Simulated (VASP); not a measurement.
# LiPm3 (Pm-3m) in VASP: reference runs, part 2 of 2

VASP 6.6.1. The steps go on from the part before.

### 3 Equation of state, PBE, collinear spin, ferromagnetic start, 29.36 Å³/atom (volume scaled by 0.94)

File INCAR:

```
  PREC = Accurate
  ENCUT = 520
  EDIFF = 1E-7
  ISMEAR = -1
  SIGMA = 0.05
  LREAL = F
  LASPH = T
  NELM = 120
  ALGO = Normal
  ISIF = 2
  LWAVE = F
  LCHARG = F
  ISPIN = 2
  MAGMOM = 4 4 4 0
  LORBIT = 11
  LMAXMIX = 6
  GGA = PE
  NBANDS = 36
```

File KPOINTS:

```
Automatic mesh
0
Gamma
  6 6 6
```

File POSCAR:

```
LiPm3
1.0
    4.8968941415      0.0000000000      0.0000000000
    0.0000000000      4.8968941415      0.0000000000
    0.0000000000      0.0000000000      4.8968941415
Pm Li
3 1
Direct
    0.0000000000      0.5000000000      0.5000000000
    0.5000000000      0.0000000000      0.5000000000
    0.5000000000      0.5000000000      0.0000000000
    0.0000000000      0.0000000000      0.0000000000
```

Potentials or basis: VASP PAW PBE potentials, release 64 (Pm, Li_sv).

Started as:

```
> cat potpaw_PBE.64/Pm/POTCAR potpaw_PBE.64/Li_sv/POTCAR > POTCAR
> mpirun -np 1 vasp_std > vasp.out
```

OUTCAR:

```text
PREC = Accurate
   ENCUT = 520
   EDIFF = 1E-7
   ISMEAR = -1
   LREAL = F
   LASPH = T
   NELM = 120
   ISIF = 2
   ISPIN = 2
   LORBIT = 11
   GGA = PE

 Found     20 irreducible k-points:

 Following reciprocal coordinates:
            Coordinates               Weight
  0.000000  0.000000  0.000000      1.000000
  0.166667  0.000000  0.000000      6.000000
  0.333333  0.000000  0.000000      6.000000
  0.500000  0.000000  0.000000      3.000000
  0.166667  0.166667  0.000000     12.000000
  0.333333  0.166667  0.000000     24.000000
   k-points           NKPTS =     20   k-points in BZ     NKDIM =     20   number of bands    NBANDS=     36
   number of dos      NEDOS =    301   number of ions     NIONS =      4
   total plane-waves  NPLWV =  46656
   dimension x,y,z NGX =    36 NGY =   36 NGZ =   36
   dimension x,y,z NGXF=    72 NGYF=   72 NGZF=   72
   ions per type =               3   1
   NGX,Y,Z   is equivalent  to a cutoff of  12.22, 12.22, 12.22 a.u.
   NGXF,Y,Z  is equivalent  to a cutoff of  24.44, 24.44, 24.44 a.u.
 SYSTEM =  unknown system
   PREC   = accura    normal or accurate (medium, high low for compatibility)
   ISTART =      0    job   : 0-new  1-cont  2-samecut
   ICHARG =      2    charge: 1-file 2-atom 10-const
   ISPIN  =      2    spin polarized calculation?
   LNONCOLLINEAR =      F non collinear calculations
   LSORBIT =      F    spin-orbit coupling
   LASPH  =      T    aspherical Exc in radial PAW
   ENCUT  =  520.0 eV  38.22 Ry    6.18 a.u.   9.10  9.10  9.10*2*pi/ulx,y,z
   NELM   =    120;   NELMIN=  2; NELMDL= -5     # of ELM steps
   EDIFF  = 0.1E-06   stopping-criterion for ELM
   LREAL  =      F    real-space projection
   EDIFFG = 0.1E-05   stopping-criterion for IOM
   NSW    =      0    number of steps for IOM
   IBRION =     -1    ionic relax: 0-MD 1-quasi-New 2-CG
   NFREE  =      0    steps in history (QN), initial steepest desc. (CG)
   ISIF   =      2    stress and relaxation
   ISYM   =      2    0-nonsym 1-usesym 2-fastsym
   POTIM  = 0.5000    time-step for ionic-motion
   TEBEG  =    0.0;   TEEND  =   0.0 temperature during run
   PSTRESS=    0.0 pullay stress
   NELECT =      48.0000    total number of electrons
[... 40 lines left out ...]
 fundamental gap:      0.0250383712
 Fermi energy:         5.2855995375

 spin component 1

 k-point     1 :       0.0000    0.0000    0.0000
  band No.  band energies     occupation
      1     -40.4460      1.00000
      2     -33.4442      1.00000
      3     -33.2307      1.00000
      4     -33.2307      1.00000
      5     -14.3762      1.00000
      6     -14.3762      1.00000
[... 223 lines left out ...]
     35       5.4225      0.06072
     36       5.4804      0.01992

 [... further k-points ...]

 spin component 2

 k-point     1 :       0.0000    0.0000    0.0000
  band No.  band energies     occupation
      1     -40.4300      1.00000
      2     -31.2229      1.00000
      3     -30.9860      1.00000
      4     -30.9860      1.00000
      5     -12.7170      1.00000
      6     -12.7170      1.00000
[... 223 lines left out ...]
     35       8.4728      0.00000
     36       8.5205      0.00000

 [... further k-points ...]

------------------------ aborting loop because EDIFF is reached ----------------------------------------

  FORCE on cell =-STRESS in cart. coord.  units (eV):
  Direction    XX          YY          ZZ          XY          YZ          ZX
  --------------------------------------------------------------------------------------
  -------------------------------------------------------------------------------------
  Total        1.7172036      1.7172036      1.7172036     -0.0000000     -0.0000000      0.0000000
  in kB       23.4298894     23.4298894     23.4298894     -0.0000000     -0.0000000      0.0000000
  external PRESSURE =      23.4298894 kB  Pullay stress =       0.0000000 kB

 VOLUME and BASIS-vectors are now :
 -----------------------------------------------------------------------------
  energy-cutoff  :      520.00
  volume of cell :      117.43
      direct lattice vectors                 reciprocal lattice vectors
     4.896894141  0.000000000  0.000000000     0.204211072  0.000000000  0.000000000
     0.000000000  4.896894141  0.000000000     0.000000000  0.204211072  0.000000000
     0.000000000  0.000000000  4.896894141     0.000000000  0.000000000  0.204211072

 POSITION                                       TOTAL-FORCE (eV/Angst)
 -----------------------------------------------------------------------------------
      0.00000      2.44845      2.44845         0.000000      0.000000      0.000000
      2.44845      0.00000      2.44845         0.000000      0.000000      0.000000
      2.44845      2.44845      0.00000         0.000000      0.000000      0.000000
      0.00000      0.00000      0.00000         0.000000      0.000000      0.000000
 -----------------------------------------------------------------------------------
    total drift:                                0.000000      0.000000      0.000000

  FREE ENERGIE OF THE ION-ELECTRON SYSTEM (eV)
  ---------------------------------------------------
  free  energy   TOTEN  =       -24.6094601988 eV

  energy  without entropy=      -24.4496632754  energy(sigma->0) =      -24.52956174

 total charge

# of ion       s       p       d       f       tot
--------------------------------------------------
    1        2.050   5.483   0.533   4.394  12.459
    2        2.050   5.483   0.533   4.394  12.459
    3        2.050   5.483   0.533   4.394  12.459
    4        2.045   0.049   0.000   0.000   2.094
--------------------------------------------------
tot          8.193  16.498   1.599  13.181  39.471

 magnetization (x)

# of ion       s       p       d       f       tot
--------------------------------------------------
    1        0.003   0.028   0.289   4.380   4.701
    2        0.003   0.028   0.289   4.380   4.701
    3        0.003   0.028   0.289   4.380   4.701
    4       -0.002   0.015   0.000   0.000   0.013
--------------------------------------------------
tot          0.008   0.100   0.867  13.140  14.115
```

It took 10 min on 1 thread of AMD EPYC 9R45 (Zen 5), shared host; peak memory 0.3 GiB.

What came out:

- Free energy: -24.6095 eV
- Band gap on the k mesh: none (metal or under the smearing width)
- Net moment: 16.56 μB per cell
- Site moments: Pm +4.70; Li +0.01 μB
- Valence electrons inside the program's atomic spheres: Pm 12.46; Li 2.09

Caveat: the cutoff is under 1.25 times the usual one of these potentials, so pressure, stress and relaxed cells hold a basis-set (Pulay) error; the magnetic or orbital state may not be the lowest; spin-orbit coupling is left out, which moves the levels of the heavy elements; without U or exact exchange the f levels are misplaced, which can close gaps and shift moments and volumes.

The «fundamental gap» in VASP's log is the distance between the sampled levels on either side of the Fermi energy, which even a metal has on a finite mesh.

A closer look at the VASP input:

There is a warning in the output of one of the VASP runs behind these results (LiPm3, PBE, 6×6×6 mesh):

```
Your highest band is occupied at some k-points! Unless you are
performing a calculation for an insulator or semiconductor, without
unoccupied bands, you have included TOO FEW BANDS!! Please increase
the parameter NBANDS in file INCAR to ensure that the highest band
is unoccupied at all k-points. It is always recommended to include
a few unoccupied bands to accelerate the convergence of
molecular-dynamics runs (even for insulators or semiconductors),
since the presence of unoccupied bands improves wavefunction
prediction and helps to suppress 'band-crossings'.
```

With 36 bands the highest one wasn't always empty. A run without an empty band can't tell whether further states should be occupied, and if they should, its results are off.

The run was repeated with this line in the INCAR, and nothing else changed:

```
NBANDS = 51
```

The warning no longer appears.

|  | first run | second run |
| --- | --- | --- |
| energy per atom, σ → 0 (eV) | -6.1324 | -6.1088 |
| pressure (GPa) | 2.34 | 2.29 |
| size of the cell's net moment (μB) | 16.56 | 16.73 |

With the change the energy per atom rises by 0.0236 eV and the net moment rises by 0.17 μB. The second run ends at a higher free energy than the first, so it may have settled in another state. The other settings and the input cell are as before, and weren't tested.

Both runs used VASP 6.6.1, the later one in a build with local bug fixes that don't change this comparison. The second took 234 s on one core of an Intel Xeon 6975P-C, on a shared host.
